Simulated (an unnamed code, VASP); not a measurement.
# SiO2: VASP beside the unnamed code, part 2 of 2

One calculation is typed for both programs; each brings its own data sets. How far apart do they land? The cell is taken from a series of runs on this material, whose earlier steps may have relaxed, scaled, displaced or heated it; both programs get it as it stands.

VASP 6.6.1 and the unnamed code.

So far: Set-up; the unnamed code: zone-centre phonons, LDA.

### 3. VASP: zone-centre phonons, LDA

Level of this step: LDA; plane waves and PAW (Si, O) (VASP).

The same cell, functional (in two slightly different forms) and mesh now go to VASP, with its own data sets.

Lines of VASP's logs that name or quote its potential files are left out.

Input file INCAR:

```
SYSTEM = SiO2
PREC = Accurate
ENCUT = 600
EDIFF = 1E-08
NELM = 120
ISMEAR = 0
SIGMA = 0.01
LREAL = .FALSE.
ALGO = Normal
GGA = CA
NBANDS = 14
LORBIT = 11
LWAVE = .FALSE.
LCHARG = .FALSE.
ISIF = 2
LDIPOL = .TRUE.
IDIPOL = 3
DIPOL = 0.5 0.5 0.348
LVHAR = .TRUE.
IBRION = 8
LASPH = .TRUE.
GGA_COMPAT = .FALSE.
EFERMI = MIDGAP
NELMDL = -8
KPAR = 2
```

Input file POSCAR:

```
SiO2
1.0
    2.6859723440      0.0000000000      0.0000000000
   -1.3429861720      2.2366541189      0.0000000000
    0.0000000000      0.0000000000     28.7000000000
Si O
1 2
Direct
    0.3350560339      0.6701120678      0.3484320557
    0.6658053164      0.3316106327      0.3857796941
    0.6658053164      0.3316106327      0.3110844173
```

Input file KPOINTS:

```
Automatic mesh
0
Gamma
12 12 1
0 0 0
```

PAW data sets: Si and O (LDA family, release 64).

Run with:

```
$ mpirun -np 2 vasp_std
```

Numbers of over 12 decimals in the logs are rounded to 6 here.

Log:

```text
[banner, memory and clock lines left out]
running    2 mpi-ranks, on    1 nodes
 distrk:  each k-point on    1 cores,    2 groups
 distr:  one band on    1 cores,    1 groups

 POSCAR found type information on POSCAR SiO
 POSCAR found :  2 types and       3 ions
 LDA part: xc-table for (Slater(with rela. corr.)+CA(PZ))
 , standard interpolation
 POSCAR, INCAR and KPOINTS ok, starting setup
 FFT: planning ... GRIDC
 FFT: planning ... GRID_SOFT
 FFT: planning ... GRID
 WAVECAR not read
 entering main loop
       N       E                     dE             d eps       ncg     rms          rms(c)
DAV:   1     0.167681546365E+03    0.16768E+03   -0.63045E+03  1220   0.940E+02
DAV:   2    -0.679708221007E+01   -0.17448E+03   -0.15460E+03  2150   0.204E+02
DAV:   3    -0.248296358485E+02   -0.18033E+02   -0.17876E+02  1534   0.903E+01
DAV:   4    -0.251464632517E+02   -0.31683E+00   -0.31581E+00  1642   0.138E+01
DAV:   5    -0.251528586676E+02   -0.63954E-02   -0.63930E-02  1564   0.187E+00
DAV:   6    -0.251530389755E+02   -0.18031E-03   -0.18025E-03  1606   0.309E-01
DAV:   7    -0.251530455134E+02   -0.65379E-05   -0.65359E-05  1600   0.536E-02
DAV:   8    -0.251530457859E+02   -0.27256E-06   -0.27251E-06  1594   0.103E-02    0.110E+01
DAV:   9    -0.228951331642E+02    0.22579E+01   -0.69471E+00  1510   0.214E+01    0.508E+00
DAV:  10    -0.228652521267E+02    0.29881E-01   -0.36275E-01  1606   0.478E+00    0.206E+00
DAV:  11    -0.228401708809E+02    0.25081E-01   -0.24752E-02  1588   0.151E+00    0.692E-01
DAV:  12    -0.228363486594E+02    0.38222E-02   -0.39920E-03  1612   0.610E-01    0.117E-01
DAV:  13    -0.228364216225E+02   -0.72963E-04   -0.28879E-04  1408   0.132E-01    0.524E-02
DAV:  14    -0.228364515793E+02   -0.29957E-04   -0.14997E-05  1750   0.334E-02    0.188E-02
[...]
DAV:  20    -0.228365864709E+02   -0.55487E-05   -0.11938E-07  1498   0.116E-03    0.255E-04
DAV:  21    -0.228365880134E+02   -0.15425E-05   -0.32515E-08  1556   0.596E-04    0.108E-04
DAV:  22    -0.228365887592E+02   -0.74575E-06   -0.10253E-08  1388   0.422E-04    0.107E-04
DAV:  23    -0.228365888754E+02   -0.11624E-06   -0.35374E-10  1340   0.122E-04    0.331E-05
DAV:  24    -0.228365891155E+02   -0.24007E-06   -0.35631E-09  1190   0.204E-04    0.154E-05
DAV:  25    -0.228365891422E+02   -0.26720E-07   -0.15224E-10  1280   0.698E-05    0.265E-05
DAV:  26    -0.228365891531E+02   -0.10837E-07   -0.20810E-11  1190   0.450E-05    0.525E-06
DAV:  27    -0.228365891623E+02   -0.92203E-08    0.25919E-11  1112   0.334E-05
   1 F= -.22836589E+02 E0= -.22836589E+02  d E =0.000000E+00
 Linear response reoptimize wavefunctions to high precision
DAV:   1    -0.228365891650E+02   -0.27402E-08    0.46036E-11  1196   0.212E-05
DAV:   2    -0.228365891650E+02   -0.18190E-11    0.50089E-11  1220   0.532E-06
 Linear response DOF=           6
 Linear response progress:
  Degree of freedom:   1/  6
       N       E                     dE             d eps       ncg     rms          rms(c)
RMM:   1    -0.126326502382E-01   -0.12633E-01    0.85182E-03  4705   0.101E+00
RMM:   2    -0.119263629940E-01    0.70629E-03   -0.59564E-04  3516   0.191E-01    0.121E-01
RMM:   3    -0.118914545950E-01    0.34908E-04   -0.19398E-05  3365   0.443E-02    0.727E-02
RMM:   4    -0.119282306043E-01   -0.36776E-04   -0.31502E-05  3585   0.465E-02    0.408E-03
RMM:   5    -0.119126898511E-01    0.15541E-04   -0.67815E-06  3649   0.832E-03    0.143E-03
RMM:   6    -0.119088727460E-01    0.38171E-05   -0.13837E-06  3767   0.176E-03    0.373E-04
RMM:   7    -0.119077549914E-01    0.11178E-05    0.24400E-09  3877   0.544E-04    0.628E-05
RMM:   8    -0.119075880405E-01    0.16695E-06   -0.84624E-08  3917   0.118E-04    0.276E-05
RMM:   9    -0.119076757373E-01   -0.87697E-07    0.13396E-08  3860   0.370E-05    0.202E-06
RMM:  10    -0.119076848202E-01   -0.90829E-08    0.13999E-08  4060   0.922E-06    0.124E-06
 first order change of Fermi-energy   0.67550E-05
 force on displaced ion       1 direction 1 :  -8.171  -0.002   0.000
 Linear response progress:
  Degree of freedom:   2/  6
       N       E                     dE             d eps       ncg     rms          rms(c)
RMM:   1    -0.125966138708E-01   -0.12597E-01    0.96103E-03  2707   0.102E+00
RMM:   2    -0.118367584185E-01    0.75986E-03   -0.62760E-04  2021   0.197E-01    0.138E-01
RMM:   3    -0.117873781028E-01    0.49380E-04   -0.60590E-05  1940   0.563E-02    0.817E-02
RMM:   4    -0.118215896639E-01   -0.34212E-04   -0.53437E-05  2171   0.518E-02    0.538E-03
RMM:   5    -0.118149976961E-01    0.65920E-05   -0.75997E-07  2235   0.659E-03    0.240E-03
RMM:   6    -0.118060848366E-01    0.89129E-05   -0.33527E-07  2221   0.405E-03    0.468E-04
RMM:   7    -0.118050130418E-01    0.10718E-05   -0.81329E-09  2287   0.702E-04    0.130E-04
RMM:   8    -0.118047980483E-01    0.21499E-06   -0.22719E-10  2295   0.144E-04    0.394E-05
RMM:   9    -0.118049032204E-01   -0.10517E-06   -0.91256E-10  2294   0.650E-05    0.140E-05
RMM:  10    -0.118049555210E-01   -0.52301E-07   -0.10182E-09  2328   0.772E-05    0.133E-05
RMM:  11    -0.118049433621E-01    0.12159E-07   -0.75920E-10  2337   0.668E-05    0.319E-06
RMM:  12    -0.118049441143E-01   -0.75215E-09   -0.10862E-09  2343   0.245E-05    0.165E-06
 first order change of Fermi-energy  -0.32741E+00
[...]
RMM:   7    -0.400915401622E-01   -0.47048E-04   -0.25149E-05  2291   0.307E-02    0.401E-03
RMM:   8    -0.401916509623E-01   -0.10011E-03   -0.23913E-05  2201   0.187E-02    0.171E-03
RMM:   9    -0.402197932296E-01   -0.28142E-04   -0.59362E-06  2334   0.906E-03    0.134E-03
RMM:  10    -0.402369161237E-01   -0.17123E-04   -0.12554E-06  2311   0.441E-03    0.536E-04
RMM:  11    -0.402394556340E-01   -0.25395E-05   -0.78656E-07  2335   0.221E-03    0.335E-04
RMM:  12    -0.402387131571E-01    0.74248E-06   -0.16336E-07  2368   0.162E-03    0.142E-04
RMM:  13    -0.402357892598E-01    0.29239E-05   -0.14281E-07  2370   0.597E-04    0.874E-05
RMM:  14    -0.402321849874E-01    0.36043E-05   -0.14223E-07  2358   0.359E-04    0.802E-05
RMM:  15    -0.402293451607E-01    0.28398E-05   -0.69344E-08  2365   0.284E-04    0.319E-05
RMM:  16    -0.402275230469E-01    0.18221E-05   -0.21517E-07  2330   0.202E-04    0.118E-05
RMM:  17    -0.402270132080E-01    0.50984E-06   -0.18213E-07  2331   0.938E-05    0.419E-06
RMM:  18    -0.402267658783E-01    0.24733E-06   -0.54884E-08  2328   0.644E-05    0.403E-06
RMM:  19    -0.402267188983E-01    0.46980E-07   -0.50665E-08  2297   0.175E-05    0.998E-07
RMM:  20    -0.402267084955E-01    0.10403E-07   -0.41556E-08  2127   0.766E-06    0.513E-07
RMM:  21    -0.402267044456E-01    0.40499E-08   -0.15175E-08  2057   0.468E-06    0.106E-07
 first order change of Fermi-energy   0.44885E-01
 force on displaced ion       1 direction 3 :   0.000   0.001 -34.137
 Linear response progress:
  Degree of freedom:   4/  6
       N       E                     dE             d eps       ncg     rms          rms(c)
RMM:   1    -0.346289866780E+00   -0.34629E+00    0.27939E-01  4215   0.433E+00
RMM:   2    -0.340799855062E+00    0.54900E-02   -0.98067E-03  3435   0.650E-01    0.221E-01
RMM:   3    -0.342034207558E+00   -0.12344E-02   -0.66068E-04  3055   0.185E-01    0.121E-01
RMM:   4    -0.343965294086E+00   -0.19311E-02   -0.47839E-04  3206   0.156E-01    0.195E-02
RMM:   5    -0.343858570664E+00    0.10672E-03   -0.22964E-05  3617   0.329E-02    0.303E-03
RMM:   6    -0.343833041054E+00    0.25530E-04   -0.55425E-07  3931   0.636E-03    0.929E-04
RMM:   7    -0.343844159156E+00   -0.11118E-04   -0.27559E-08  3932   0.134E-03    0.156E-04
RMM:   8    -0.343844224053E+00   -0.64897E-07   -0.54801E-09  4054   0.242E-04    0.626E-05
RMM:   9    -0.343844548629E+00   -0.32458E-06    0.58062E-09  4071   0.694E-05    0.136E-05
RMM:  10    -0.343844593010E+00   -0.44382E-07    0.24222E-08  4128   0.255E-05    0.371E-06
RMM:  11    -0.343844604525E+00   -0.11515E-07    0.25130E-08  3997   0.153E-05    0.167E-06
RMM:  12    -0.343844608107E+00   -0.35820E-08    0.21719E-08  3773   0.138E-05    0.291E-07
 first order change of Fermi-energy  -0.17355E-04
 force on displaced ion       2 direction 1 :   1.145  -0.000   0.000
 Linear response progress:
  Degree of freedom:   5/  6
       N       E                     dE             d eps       ncg     rms          rms(c)
RMM:   1    -0.345730163278E+00   -0.34573E+00    0.28084E-01  2468   0.433E+00
RMM:   2    -0.340271032248E+00    0.54591E-02   -0.10449E-02  2012   0.665E-01    0.216E-01
RMM:   3    -0.341544276529E+00   -0.12732E-02   -0.63507E-04  1796   0.183E-01    0.119E-01
RMM:   4    -0.343483180122E+00   -0.19389E-02   -0.45171E-04  1896   0.152E-01    0.197E-02
RMM:   5    -0.343457158021E+00    0.26022E-04   -0.24203E-05  2290   0.322E-02    0.830E-03
RMM:   6    -0.343380431656E+00    0.76726E-04   -0.26396E-06  2210   0.109E-02    0.146E-03
RMM:   7    -0.343386119190E+00   -0.56875E-05   -0.72565E-08  2323   0.185E-03    0.512E-04
RMM:   8    -0.343390931676E+00   -0.48125E-05    0.11513E-08  2258   0.562E-04    0.102E-04
RMM:   9    -0.343389480302E+00    0.14514E-05   -0.32194E-09  2329   0.173E-04    0.408E-05
RMM:  10    -0.343390003150E+00   -0.52285E-06   -0.52055E-09  2333   0.735E-05    0.861E-06
RMM:  11    -0.343389994086E+00    0.90637E-08   -0.22377E-09  2354   0.272E-05    0.555E-06
 first order change of Fermi-energy   0.16611E+00
 force on displaced ion       2 direction 2 :  -0.000  -0.917  -1.008
 Linear response progress:
  Degree of freedom:   6/  6
       N       E                     dE             d eps       ncg     rms          rms(c)
RMM:   1    -0.409111682789E+00   -0.40911E+00    0.57216E-01  2970   0.474E+00
RMM:   2    -0.399236360189E+00    0.98753E-02   -0.21551E-02  2181   0.109E+00    0.342E-01
RMM:   3    -0.398873469817E+00    0.36289E-03   -0.87684E-03  2151   0.580E-01    0.154E-01
[... 16 lines left out ...]
RMM:  20    -0.399902721109E+00   -0.60455E-07   -0.24861E-09  2156   0.161E-05    0.424E-07
RMM:  21    -0.399902757348E+00   -0.36239E-07    0.88256E-09  2191   0.145E-05    0.327E-07
RMM:  22    -0.399902808357E+00   -0.51009E-07    0.67902E-09  2188   0.144E-05    0.143E-07
RMM:  23    -0.399902820657E+00   -0.12299E-07    0.50314E-09  2053   0.136E-05    0.607E-08
 first order change of Fermi-energy  -0.17473E+01
 force on displaced ion       2 direction 3 :   0.000  -1.149 -37.903
 Linear response finished
```

Hardware: 2 MPI ranks of Intel Xeon 6975P-C (Granite Rapids), shared host.

From OUTCAR (step 3):

```text
ion  position               nearest neighbor table
   1  0.335  0.670  0.348-   2 1.83   3 1.83   2 1.88   3 1.88   2 1.88   3 1.88
   2  0.666  0.332  0.386-   1 1.83   1 1.88   1 1.88
   3  0.666  0.332  0.311-   1 1.83   1 1.88   1 1.88

  LATTYP: Found a base centered orthorhombic cell.
 ALAT       =     2.6859723440
 B/A-ratio  =     1.6654334687
 C/A-ratio  =    10.6851435251

 Subroutine GETGRP returns: Found  4 space group operations
 (whereof  2 operations were pure point group operations)

The static configuration has the point symmetry C_1h.
 The point group associated with its full space group is C_2v.

 Found     43 irreducible k-points:

   k-points           NKPTS =     43   k-points in BZ     NKDIM =     43   number of bands    NBANDS=     14

   dimension x,y,z NGX =    24 NGY =   24 NGZ =  240
   dimension x,y,z NGXF=    48 NGYF=   48 NGZF=  480

   ENCUT  =  600.0 eV  44.10 Ry    6.64 a.u.   5.36  5.21 57.32*2*pi/ulx,y,z

   NELECT =      16.0000    total number of electrons

 k-points in reciprocal lattice and weights: Automatic mesh
   0.00000000  0.00000000  0.00000000       0.007
   0.08333333  0.00000000  0.00000000       0.028
   0.16666667 -0.00000000  0.00000000       0.028
   0.25000000  0.00000000  0.00000000       0.028
   0.33333333 -0.00000000  0.00000000       0.028
   0.41666667 -0.00000000  0.00000000       0.028
   0.50000000  0.00000000  0.00000000       0.014
   0.00000000  0.08333333  0.00000000       0.014
   0.08333333  0.08333333  0.00000000       0.028
[...]
0.16666667  0.41666667  0.00000000       0.014
   0.00000000  0.50000000  0.00000000       0.007

 dipolmoment           0.000000      0.000000      0.000000 electrons x Angstroem

 average (electrostatic) potential at core
       1 -97.9588       2 -82.1153       3 -82.1153

  Total       -3.5450255     -0.6667305      0.0781791      0.0000000      0.0000000      0.0000000
  in kB      -32.9418275     -6.1955326      0.7264726      0.0000000      0.0000000      0.0000000
  external PRESSURE =     -12.8036292 kB  Pullay stress =       0.0000000 kB

  energy-cutoff  :      600.00
  volume of cell :      172.42
      direct lattice vectors                 reciprocal lattice vectors
     2.685972344  0.000000000  0.000000000     0.372304652  0.223548199  0.000000000
    -1.342986172  2.236654119  0.000000000     0.000000000  0.447096398  0.000000000
     0.000000000  0.000000000 28.700000000     0.000000000  0.000000000  0.034843206

 POSITION                                       TOTAL-FORCE (eV/Angst)
 -----------------------------------------------------------------------------------
      0.00000      1.49881     10.00000        -0.000000     -0.024310     -0.000000
      1.34299      0.74170     11.07188         0.000000      0.012155      0.079459
      1.34299      0.74170      8.92812         0.000000      0.012155     -0.079459
 -----------------------------------------------------------------------------------
    total drift:                               -0.000000      0.000030      0.000114

 Eigenvectors and eigenvalues of the dynamical matrix
 ----------------------------------------------------

   1 f  =   28.493316 THz   179.028782 2PiTHz  950.434703 cm-1   117.838832 meV
             X         Y         Z           dx          dy          dz
      0.000000  1.498809 10.000000     0.000000    0.000000   -0.616979
      1.342986  0.741698 11.071877    -0.000000    0.019453    0.556138
      1.342986  0.741698  8.928123    -0.000000   -0.019453    0.556138

   2 f  =   25.769539 THz   161.914787 2PiTHz  859.579285 cm-1   106.574201 meV
             X         Y         Z           dx          dy          dz
      0.000000  1.498809 10.000000     0.000000   -0.034057   -0.000000
      1.342986  0.741698 11.071877    -0.000000    0.022520    0.706338
      1.342986  0.741698  8.928123    -0.000000    0.022520   -0.706338

   3 f  =   13.820805 THz    86.838677 2PiTHz  461.012420 cm-1    57.158230 meV
             X         Y         Z           dx          dy          dz
      0.000000  1.498809 10.000000     0.000000   -0.728872    0.000000
      1.342986  0.741698 11.071877    -0.000000    0.482996   -0.032971
      1.342986  0.741698  8.928123    -0.000000    0.482996    0.032971

   4 f  =   11.558715 THz    72.625548 2PiTHz  385.557229 cm-1    47.802982 meV
             X         Y         Z           dx          dy          dz
      0.000000  1.498809 10.000000    -0.729549   -0.000000   -0.000000
      1.342986  0.741698 11.071877     0.483611    0.000000   -0.000000
      1.342986  0.741698  8.928123     0.483611    0.000000   -0.000000

   5 f/i=    0.002546 THz     0.015994 2PiTHz    0.084911 cm-1     0.010528 meV
             X         Y         Z           dx          dy          dz
      0.000000  1.498809 10.000000     0.000000   -0.683802   -0.000000
      1.342986  0.741698 11.071877     0.000000   -0.515953   -0.000035
      1.342986  0.741698  8.928123     0.000000   -0.515953    0.000035

   6 f/i=    0.003910 THz     0.024568 2PiTHz    0.130429 cm-1     0.016171 meV
             X         Y         Z           dx          dy          dz
      0.000000  1.498809 10.000000     0.683929    0.000000   -0.000000
      1.342986  0.741698 11.071877     0.515869    0.000000    0.000000
      1.342986  0.741698  8.928123     0.515869    0.000000   -0.000000

   7 f/i=    4.380718 THz    27.524861 2PiTHz  146.125011 cm-1    18.117184 meV
             X         Y         Z           dx          dy          dz
      0.000000  1.498809 10.000000     0.000000   -0.000000    0.785572
      1.342986  0.741698 11.071877     0.000000   -0.027019    0.436701
      1.342986  0.741698  8.928123     0.000000    0.027019    0.436701

   8 f/i=    7.906577 THz    49.678488 2PiTHz  263.735019 cm-1    32.698960 meV
             X         Y         Z           dx          dy          dz
      0.000000  1.498809 10.000000    -0.000000    0.000000   -0.047043
      1.342986  0.741698 11.071877    -0.000000   -0.706323   -0.001388
      1.342986  0.741698  8.928123     0.000000    0.706323   -0.001388

   9 f/i=    9.873445 THz    62.036685 2PiTHz  329.342679 cm-1    40.833270 meV
             X         Y         Z           dx          dy          dz
      0.000000  1.498809 10.000000    -0.000000   -0.000000   -0.000000
      1.342986  0.741698 11.071877     0.707107   -0.000000   -0.000000
      1.342986  0.741698  8.928123    -0.707107    0.000000   -0.000000

 ELASTIC MODULI CONTR FROM IONIC RELAXATION (kBar)
 Direction    XX          YY          ZZ          XY          YZ          ZX
 --------------------------------------------------------------------------------
 XX         -21.9713      0.3127     48.2426      0.0000      0.0000      0.0000
 YY           0.3127     -0.0617      6.1578      0.0000      0.0000      0.0000
 ZZ          48.2426      6.1578   -923.7324     -0.0000     -0.0000     -0.0000
 XY           0.0000      0.0000     -0.0000    -30.5785     -0.0000     -0.0000
 YZ           0.0000      0.0000     -0.0000     -0.0000     -0.8437     -0.0000
 ZX           0.0000      0.0000     -0.0000     -0.0000     -0.0000      0.0000
 --------------------------------------------------------------------------------

 vacuum level on the upper side and lower side of the slab         2.283         2.283
```

The gap is read on the k-mesh alone, so it is an upper bound where the band edges lie off the mesh. Energies printed during the response cycles are not total energies of the cell.

### 4. Differences

Known differences besides the potentials themselves: the two LDA forms differ slightly; fixed occupations in the unnamed code, narrow Gaussian smearing in VASP; the unnamed code cuts the interaction across the vacuum, VASP repeats the sheet with a dipole correction (LDIPOL); the cutoff is 420 eV in the unnamed code and 600 eV in VASP; VASP's log shows a relativistic correction to its local exchange, the unnamed code's none. Total energies have different zeros and are not compared.

Both answers:

```tsv
quantity	unnamed code	VASP	difference
frequency 3 of the sorted lists (cm⁻¹)	0.0	-146.1	+146.1
```

That frequency is where the two lists differ most. Here are all the zone-centre modes by rising frequency (cm⁻¹; imaginary ones negative). Three are rigid translations and should lie at zero:

```tsv
program	modes
unnamed code	-334.8, -271.6, 0.0, 0.0, 0.0, 377.1, 452.7, 860.2, 877.0
VASP	-329.3, -263.7, -146.1, -0.1, -0.1, 385.6, 461.0, 859.6, 950.4
```

Not compared: the zone-centre modes one by one (VASP has an acoustic mode far from zero). Where the cell holds vacuum, a pressure given here is an average over it and none of the material.

### 5. Outcome

| Quantity | Value |
| --- | --- |
| difference in frequency 3 of the sorted lists (zone-centre phonons, LDA) | 146 cm⁻¹ |

What this shows: The difference in frequency 3 of the sorted lists is 146 cm⁻¹ (zone-centre phonons, LDA). What causes the difference of the zone-centre phonons, LDA pair stays open here. How closely two codes agree says nothing of how well the functional describes the real material.

### Rerun: the dipole correction in a response run

The input of VASP's phonon run in step 3 combines linear response (IBRION = 8) with the dipole correction (LDIPOL). VASP doesn't warn of that, but in this version the combination can spoil the modes that move atoms along the normal. The modes show it: a free slab can be moved in any direction at no cost, so three of them must be zero, yet only two lie within 10 cm⁻¹ of zero.

The rerun leaves the dipole correction out. Changes to INCAR:

```diff
-LDIPOL = .TRUE.
-IDIPOL = 3
-DIPOL = 0.5 0.5 0.348
-LVHAR = .TRUE.
```

Before and after:

| run | LDIPOL |
| --- | --- |
| first run | on |
| rerun | off |
| finite displacements | on |

The modes in cm⁻¹, with imaginary ones negative and each column sorted, so that a row need not be the same vibration throughout:

| no. | first run | rerun | finite displacements | unnamed code, unchanged |
| --- | --- | --- | --- | --- |
| 1 | -329.3 | -329.3 | -330.2 | -334.8 |
| 2 | -263.7 | -263.7 | -265.2 | -271.6 |
| 3 | -146.1 | -0.1 | -0.1 | 0.0 |
| 4 | -0.1 | -0.1 | 0.0 | 0.0 |
| 5 | -0.1 | 0.1 | 0.0 | 0.0 |
| 6 | 385.6 | 385.6 | 385.7 | 377.1 |
| 7 | 461.0 | 461.0 | 461.0 | 452.7 |
| 8 | 859.6 | 858.6 | 858.7 | 860.2 |
| 9 | 950.4 | 866.6 | 872.1 | 877.0 |

Finite displacements (IBRION = 6) are an independent check, and do work with the dipole correction. Row by row, the rerun and that check differ by at most 5.5 cm⁻¹. The first run was on 2 MPI ranks of Intel Xeon 6975P-C (Granite Rapids), shared host. The new runs used another build of VASP 6.6.1, on 2 MPI ranks of AMD EPYC (Zen 4) in a virtual machine, shared host.

Row by row, the first run and the rerun differ most at no. 3 (-146.1 against -0.1 cm⁻¹) and no. 9 (950.4 against 866.6 cm⁻¹). Row by row, the rerun and the unnamed code differ most at no. 6 (385.6 against 377.1 cm⁻¹) and no. 9 (866.6 against 877.0 cm⁻¹). The new values replace the first ones. The other numbers above are still those of the first settings.

[Lines on the potential files, build, host, timing and source positions are cut from VASP's logs without a mark.]

[Logs are printed without paths, hosts, clocks, repeated set-up lines and the standing remarks that a program may print on its own settings, such as how far it seeks lower states.]

[Hosts, paths, dates, database ids (printed as entryN), source tags and the programs' standing remarks are cut or masked in the printed files.]

[VASP runs that did not converge can be left out without a line of their own.]
